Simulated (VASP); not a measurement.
# VASP on Si3Sb2C: levels and jobs varied, part 3 of 4

How do the results for Si3Sb2C move with the method? The cell is invented: it takes the structure of COD entry 4344350, LuSi2 (space group 191 there), with some of its atoms replaced by other elements, volume scaled by an estimate. It may not be a known or stable phase.

VASP 6.6.1, plane waves and PAW; the level of theory is named at each step.

So far, pressure (GPa): step 2 (relaxation of the start cell, PBE) -0.0100; step 3 (reference run, PBE) 1.5e-4; step 5 (self-consistent run (revTPSS + D4), revTPSS with D4) -2.53.

The structure was built from a prototype and need not be the compound's stable phase.

## (6) Relaxing the atoms (BLYP + D4, through ASE)

This step: BLYP with D4, spin-polarised from a ferromagnetic start; plane waves and PAW (Sb, Si, C); invented cell (VASP 6.6.1).

With the cell held (ISIF = 2), the atoms move to where the forces vanish. BLYP comes from molecular chemistry and underbinds dense solids.

run.py

```python
import numpy as np
from ase.calculators.vasp import Vasp
from ase.io import read

atoms = read('Si3Sb2C.cif')

calc = Vasp(
    xc='blyp',
    pp='PBE',
    prec='Accurate',
    encut=520,
    ediff=1e-06,
    nelm=100,
    ismear=-1,
    sigma=0.1,
    lreal=False,
    algo='Normal',
    ivdw=13,
    vdw_s6=1.0,
    vdw_s8=2.34076671,
    vdw_a1=0.44488865,
    vdw_a2=4.0933009,
    ispin=2,
    lorbit=11,
    lwave=False,
    lcharg=False,
    kpar=2,
    ibrion=2,
    nsw=60,
    isif=2,
    ediffg=-0.01,
    pp_version='54',
    setups={'Sb': '', 'Si': '', 'C': ''},
    kpts=(6, 6, 2),
    gamma=True,
    txt='vasp.out',
    magmom=[0.5, 0.5, 0.0, 0.0, 0.0, 0.0],
)
atoms.calc = calc

print("energy (eV):", round(atoms.get_potential_energy(), 6))
print("Fermi level (eV):", round(calc.get_fermi_level(), 4))
print("forces (eV/A):")
print(np.round(atoms.get_forces(), 4))
print("stress (GPa, Voigt, tension positive):", np.round(atoms.get_stress() * 160.21766, 3))
print("magnetic moment (muB):", round(atoms.get_magnetic_moment(), 3))
print("cell (A, degrees):", np.round(atoms.cell.cellpar(), 4))
print("volume (A^3):", round(atoms.get_volume(), 4))
print("positions:")
print(np.round(atoms.get_scaled_positions(), 5))
```

Si3Sb2C.cif

```cif
data_Si3Sb2C
_cell_length_a 3.66473196
_cell_length_b 3.66473176
_cell_length_c 10.05672284
_cell_angle_alpha 90.00000000
_cell_angle_beta 90.00000000
_cell_angle_gamma 119.99999464
_space_group_name_H-M_alt 'P1'
_space_group_name_Hall 'P 1'
_space_group_IT_number 1
loop_
_space_group_symop_operation_xyz
'x,y,z'
loop_
_atom_site_label
_atom_site_type_symbol
_atom_site_symmetry_multiplicity
_atom_site_Wyckoff_symbol
_atom_site_fract_x
_atom_site_fract_y
_atom_site_fract_z
_atom_site_occupancy
Sb1 Sb 1 a 0.0122560000 0.0234610000 0.2330080000 1
Sb2 Sb 1 a 0.0087970000 -0.0059080000 0.7585280000 1
Si1 Si 1 a 0.3453680000 0.6761660000 0.5024180000 1
Si2 Si 1 a 0.3799560000 0.7138700000 0.0028230000 1
Si3 Si 1 a 0.6665840000 0.3200550000 0.0006910000 1
C1 C 1 a 0.6628890000 0.3714380000 0.5032890000 1
```

The projector-augmented-wave data sets are Sb, Si and C (PBE family, release 54).

Run with:

```bash
export ASE_VASP_COMMAND="mpirun -np 2 vasp_std"
python run.py
```

Output:

```text
energy (eV): -27.776434
Fermi level (eV): 8.2172
forces (eV/A):
[[-3.640e-02  1.000e-04  1.080e-02]
 [-3.200e-03 -3.010e-02  3.908e-01]
 [-2.493e-01  1.714e-01 -1.941e-01]
 [ 3.763e-01  1.485e-01  9.490e-02]
 [-2.961e-01 -1.498e-01 -2.790e-01]
 [ 2.086e-01 -1.401e-01 -2.340e-02]]
stress (GPa, Voigt, tension positive): [-1.678 -2.185 -5.396  0.084 -0.031 -0.997]
magnetic moment (muB): 0.0
cell (A, degrees): [  3.6647   3.6647  10.0567  90.      90.     120.    ]
volume (A^3): 116.9692
positions:
[[0.01168 0.02353 0.23277]
 [0.00857 0.99359 0.76201]
 [0.34233 0.67944 0.5007 ]
 [0.35057 0.68266 0.00303]
 [0.69711 0.35127 0.99921]
 [0.66559 0.3686  0.50303]]
```

Elapsed: 10 min, on 2 MPI ranks of AMD EPYC 7R43, shared host; peak memory 0.68 GiB.

ASE turned this into the INCAR:

```
AGGAC = 1.000000
AGGAX = 1.000000
ALDAC = 0.000000
ENCUT = 520.000000
SIGMA = 0.100000
VDW_S6 = 1.000000
VDW_S8 = 2.340767
VDW_A1 = 0.444889
VDW_A2 = 4.093301
ALDAX = 1.000000
EDIFF = 1.00e-06
EDIFFG = -1.00e-02
ALGO = Normal
GGA = B5
PREC = Accurate
IBRION = 2
ISIF = 2
ISMEAR = -1
ISPIN = 2
KPAR = 2
LORBIT = 11
NELM = 100
NSW = 60
IVDW = 13
MAGMOM = 2*0.5000 4*0.0000
LCHARG = .FALSE.
LWAVE = .FALSE.
LREAL = .FALSE.
```

The KPOINTS that ASE wrote:

```
KPOINTS created by Atomic Simulation Environment
0
Gamma
6 6 2
0 0 0
```

vasp.out:

```text
[banner, memory and clock lines left out]
running    2 mpi-ranks, on    1 nodes
[...]
[... a notice as in an earlier step ...]

 LDA part: xc-table for (Slater(with rela. corr.)+VWN5), standard interpolation
 POSCAR, INCAR and KPOINTS ok, starting setup
[...]
entering main loop
       N       E                     dE             d eps       ncg     rms          rms(c)
DAV:   1     0.110970783345E+03    0.11097E+03   -0.98398E+03  2880   0.117E+03
DAV:   2    -0.153228572977E+02   -0.12629E+03   -0.12387E+03  3682   0.193E+02
DAV:   3    -0.247306759036E+02   -0.94078E+01   -0.91921E+01  3764   0.543E+01
DAV:   4    -0.249821099888E+02   -0.25143E+00   -0.24829E+00  3902   0.932E+00
[...]
DAV:  12    -0.222950385298E+02   -0.50632E-04   -0.29347E-04  3250   0.999E-02    0.239E-02
DAV:  13    -0.222950387144E+02   -0.18453E-06   -0.38215E-05  3732   0.339E-02    0.138E-02
DAV:  14    -0.222950390578E+02   -0.34345E-06   -0.66812E-06  3174   0.149E-02
   1 F= -.27204515E+02 E0= -.27156735E+02  d E =-.272045E+02  mag=     0.0001
[... from here on, the cycles between the ionic steps are left out ...]
   2 F= -.26323326E+02 E0= -.26273432E+02  d E =0.881189E+00  mag=    -0.0000
   3 F= -.27791885E+02 E0= -.27744742E+02  d E =-.587370E+00  mag=    -0.0000
   4 F= -.27792061E+02 E0= -.27744917E+02  d E =-.587546E+00  mag=    -0.0000
   5 F= -.27806331E+02 E0= -.27760367E+02  d E =-.142693E-01  mag=    -0.0000
[...]
hard stop encountered!  aborting job ...
[...]
soft stop encountered!  aborting job ...
   6 F= -.27822789E+02 E0= -.27776434E+02  d E =-.927097E-01  mag=     0.0000
 deleting file STOPCAR
```

The run was stopped at its time limit, by a STOPCAR file.

By then 5 ionic steps had been finished.

More ranks or a longer limit might have been enough; this was not tried, nor was going on from the last geometry.

## (7) Field gradients at the nuclei (PBE + rVV10 + SOC, atoms displaced)

This step: PBE with rVV10, spin-orbit coupling; plane waves and PAW (Sb_d_GW, Si_GW, C_GW); invented cell (VASP 6.6.1).

Field gradients probe how far the charge around each nucleus departs from cubic symmetry; LASPH keeps the non-spherical terms inside the spheres. LUSE_VDW switches on a nonlocal correlation term for dispersion. Spin-orbit coupling needs spinors and the noncollinear program, where each band holds one electron.

INCAR

```
SYSTEM = Si3Sb2C
PREC = Accurate
ENCUT = 540
EDIFF = 1E-07
NELM = 100
ISMEAR = -1
SIGMA = 0.05
LREAL = .FALSE.
ALGO = Normal
GGA = PE
LUSE_VDW = .TRUE.
IVDW_NL = 2
BPARAM = 10
CPARAM = 0.0093
LNONCOLLINEAR = .TRUE.
MAGMOM = 0 0 0 0 0 0 0 0 0 0 0 0 0 0 0 0 0 0
NBANDS = 58
GGA_COMPAT = .FALSE.
LASPH = .TRUE.
LSORBIT = .TRUE.
LORBIT = 11
LWAVE = .FALSE.
LCHARG = .FALSE.
KPAR = 2
LEFG = .TRUE.
```

POSCAR

```
Si3Sb2C
1.0
    3.6647319572     -0.0000000403      0.0000000000
   -1.8323655492      3.1737509950      0.0000000000
    0.0000000000      0.0000000000     10.0567228362
Sb Si C
2 3 1
Direct
   -0.0007910000      0.0025230000      0.2417990000
   -0.0014090000      0.0001090000      0.7571630000
    0.3365660000      0.6729060000      0.4977430000
    0.3296430000      0.6601750000     -0.0060670000
    0.6524820000      0.3177820000      0.0030620000
    0.6706630000      0.3265970000      0.4951720000
```

KPOINTS

```
Automatic mesh
0
Gamma
5 5 2
0 0 0
```

PAW data sets: Sb_d_GW, Si_GW and C_GW (PBE family, release 64).

Run with:

```bash
mpirun -np 2 vasp_ncl
```

Output:

```text
[banner, memory and clock lines left out]
running    2 mpi-ranks, on    1 nodes
[...]
|                                                                             |
|               ----> ADVICE to this user running VASP <----                  |
|                                                                             |
|     You have switched on vdW-DFT.                                           |
|     This routine was written and supplied by Jiri Klimes. We recommend      |
|     that you carefully read and cite the following publications:            |
|       J. Klimes, D.R. Bowler, A. Michelides                                 |
|          J. Phys.: Cond Matt. 22 022201 (2010)                              |
|       J. Klimes, D.R. Bowler, A. Michelides                                 |
|          Phys. Rev. B. 83, 195131 (2011)                                    |
|     and references therein.                                                 |
|                                                                             |

 LDA part: xc-table for (Slater+PW92), standard interpolation
 POSCAR, INCAR and KPOINTS ok, starting setup
[...]
entering main loop
       N       E                     dE             d eps       ncg     rms          rms(c)
Total rVV10 correction in eV:      1.2302913    51.3467676
Total rVV10 correction in eV:      1.2302913    51.3467676
DAV:   1     0.629228608435E+03    0.62923E+03   -0.12408E+04  9538   0.141E+04
DAV:   2     0.211485366857E+03   -0.41774E+03   -0.38917E+03  9812   0.278E+03
DAV:   3     0.254959135535E+02   -0.18599E+03   -0.17948E+03 11052   0.522E+02
DAV:   4    -0.171905788821E+02   -0.42686E+02   -0.41340E+02 11444   0.340E+02
DAV:   5    -0.264167580370E+02   -0.92262E+01   -0.89332E+01 11456   0.186E+02    0.623E+00
Total rVV10 correction in eV:      1.2368284    51.3467692
Total rVV10 correction in eV:      1.2368284    51.3467692
DAV:   6    -0.264594007846E+02   -0.42643E-01   -0.21676E+01 11568   0.944E+01    0.285E+00
Total rVV10 correction in eV:      1.2375859    51.3467692
Total rVV10 correction in eV:      1.2375859    51.3467692
DAV:   7    -0.269170614882E+02   -0.45766E+00   -0.54101E+00 11592   0.350E+01    0.226E+00
Total rVV10 correction in eV:      1.2373320    51.3467692
Total rVV10 correction in eV:      1.2373320    51.3467692
DAV:   8    -0.270049654715E+02   -0.87904E-01   -0.11960E+00 11592   0.150E+01    0.123E+00
Total rVV10 correction in eV:      1.2401913    51.3467692
Total rVV10 correction in eV:      1.2401913    51.3467692
DAV:   9    -0.270348273807E+02   -0.29862E-01   -0.37795E-01 11552   0.585E+00    0.371E-01
Total rVV10 correction in eV:      1.2403128    51.3467692
Total rVV10 correction in eV:      1.2403128    51.3467692
```

The job ended after 11 min (2 MPI ranks).

The run was cut off at its time limit.

More ranks or a longer limit might have been enough; this was not tried.

## (8) Single point with fields (PBE + D3, atoms displaced)

This step: PBE with D3, zero-moment start; plane waves and PAW (Sb, Si, C); invented cell (VASP 6.6.1).

A single point writes out the density, ELF and the potential. D3 makes the C6 coefficients depend on coordination; zero damping switches the term off at short range.

INCAR

```
SYSTEM = Si3Sb2C
PREC = Accurate
ENCUT = 520
EDIFF = 1E-06
NELM = 100
ISMEAR = -1
SIGMA = 0.1
LREAL = .FALSE.
ALGO = Normal
GGA = PE
IVDW = 11
ISPIN = 2
MAGMOM = 0 0 0 0 0 0
LORBIT = 11
LWAVE = .FALSE.
LCHARG = .TRUE.
ISIF = 2
LELF = .TRUE.
LVHAR = .TRUE.
```

POSCAR

```
Si3Sb2C
1.0
    3.6647319572     -0.0000000403      0.0000000000
   -1.8323655492      3.1737509950      0.0000000000
    0.0000000000      0.0000000000     10.0567228362
Sb Si C
2 3 1
Direct
    0.0034600000     -0.0029630000      0.2418940000
   -0.0065990000     -0.0037610000      0.7586220000
    0.3342480000      0.6641540000      0.5014410000
    0.3400610000      0.6747910000     -0.0009310000
    0.6758530000      0.3363340000     -0.0011640000
    0.6655360000      0.3296270000      0.5007360000
```

KPOINTS

```
Automatic mesh
0
Gamma
6 6 2
0 0 0
```

Potentials, in the order of the species: Sb, Si and C (PBE family, release 64).

Run with:

```bash
mpirun -np 2 vasp_std
```

Output:

```text
[banner, memory and clock lines left out]
running    2 mpi-ranks, on    1 nodes
 distrk:  each k-point on    2 cores,    1 groups
 distr:  one band on    1 cores,    2 groups

 POSCAR found type information on POSCAR SbSiC
 POSCAR found :  3 types and       6 ions
 LDA part: xc-table for (Slater+PW92), standard interpolation
 POSCAR, INCAR and KPOINTS ok, starting setup
 FFT: planning ... GRIDC
 FFT: planning ... GRID_SOFT
 FFT: planning ... GRID
 WAVECAR not read
 entering main loop
       N       E                     dE             d eps       ncg     rms          rms(c)
DAV:   1     0.101995281090E+03    0.10200E+03   -0.10026E+04  2880   0.120E+03
DAV:   2    -0.209365793578E+02   -0.12293E+03   -0.12055E+03  3648   0.190E+02
DAV:   3    -0.298456836062E+02   -0.89091E+01   -0.87065E+01  3730   0.525E+01
DAV:   4    -0.300854680620E+02   -0.23978E+00   -0.23733E+00  3860   0.885E+00
DAV:   5    -0.300900263718E+02   -0.45583E-02   -0.45477E-02  3810   0.124E+00    0.933E+00
DAV:   6    -0.281056204672E+02    0.19844E+01   -0.16867E+01  3760   0.159E+01    0.536E+00
DAV:   7    -0.279622191878E+02    0.14340E+00   -0.23954E+00  3940   0.694E+00    0.278E+00
DAV:   8    -0.279370175000E+02    0.25202E-01   -0.39109E-01  3898   0.313E+00    0.163E+00
DAV:   9    -0.279304952661E+02    0.65222E-02   -0.31410E-02  3704   0.109E+00    0.229E-01
DAV:  10    -0.279302464914E+02    0.24877E-03   -0.27608E-03  4014   0.298E-01    0.157E-01
DAV:  11    -0.279302269361E+02    0.19555E-04   -0.65374E-04  3358   0.136E-01    0.448E-02
DAV:  12    -0.279302194069E+02    0.75292E-05   -0.13582E-04  3554   0.562E-02    0.166E-02
DAV:  13    -0.279302169955E+02    0.24115E-05   -0.22979E-05  3430   0.251E-02    0.104E-02
DAV:  14    -0.279302164275E+02    0.56796E-06   -0.39425E-06  3042   0.976E-03
   1 F= -.29000503E+02 E0= -.28952672E+02  d E =-.956616E-01  mag=     0.0000
```

The job ended after 2.2 min (2 MPI ranks; peak memory 0.47 GiB).

(Part 3 of 4 ends here.)

[Lines on the potential files, build, host, timing and source positions are cut from VASP's logs without a mark.]

[Logs are printed without paths, hosts, clocks, repeated set-up lines and the standing remarks that a program may print on its own settings, such as how far it seeks lower states.]

[Hosts, paths, dates, database ids (printed as entryN), source tags and the programs' standing remarks are cut or masked in the printed files.]

[In band tables of VASP the shares of atoms and orbitals are scaled to a sum of 1 inside the atoms' spheres.]
